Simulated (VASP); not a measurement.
The system is MgO.

```
CELL_PARAMETERS angstrom
0.00000 2.10217 2.10217
2.10217 0.00000 2.10217
2.10217 2.10217 0.00000
ATOMIC_POSITIONS crystal
Mg 0.00000 0.00000 0.00000
O 0.50000 0.50000 0.50000
```

Base run:

```yaml
Program: VASP 6.6.1
Functional: LDA
Potentials_or_basis: VASP PAW LDA potentials, release 64 (Mg, O)
Cutoff: 520 eV
k_mesh: 10 × 10 × 10
Occupations: gaussian, width 0.01 eV
Spin: no spin polarisation
```

Its results: band gap on the k mesh 4.71 eV, direct; pressure -6.9 GPa.

Question: The run is repeated on the same cell with these changes: potentials or basis from VASP PAW LDA potentials, release 64 (Mg, O) to VASP PAW LDA potentials, release 64 (Mg_sv, O); cutoff from 520 eV to 600 eV; further incar settings from ALGO = Normal; EDIFF = 1e-06; NBANDS = 11 to ALGO = Normal; EDIFF = 1e-06; NBANDS = 15; valence electrons from 8 to 16. What comes out?

Answer: Band gap on the k mesh 4.73 eV, direct; pressure -4.9 GPa.

Caveats: the cutoff is under 1.25 times the usual one of these potentials, so pressure, stress and relaxed cells hold a basis-set (Pulay) error (some runs).


Follow-up:

A setting needs another look in one of the VASP runs behind these results (MgO, LDA, 10×10×10 mesh, Mg_sv). ENCUT = 600 eV leaves little margin over the default cutoff (ENMAX) of the Mg_sv potential. An incomplete basis shows most in the stress, where it acts as a false pressure (Pulay stress), and so also in a relaxed cell. The usual choice for stresses is about 1.3 times the largest ENMAX.

So the calculation was run again with this line in the INCAR, all else as before:

```
ENCUT = 650
```

|  | first run | second run |
| --- | --- | --- |
| pressure (GPa) | -4.94 | -5.32 |
| gap on the k mesh (eV) | 4.73 | 4.73 |

With the change the pressure falls by 0.38 GPa. As far as this setting goes, the second run's values are the better ones. The other settings and the input cell are as before, and weren't tested.

Both runs used VASP 6.6.1, the later one in a build with local bug fixes that don't change this comparison. The second took 7.7 s on one core of an Intel Xeon 6975P-C, on a shared host.

The runs were started with `mpirun -np 1 vasp_std > vasp.out`.
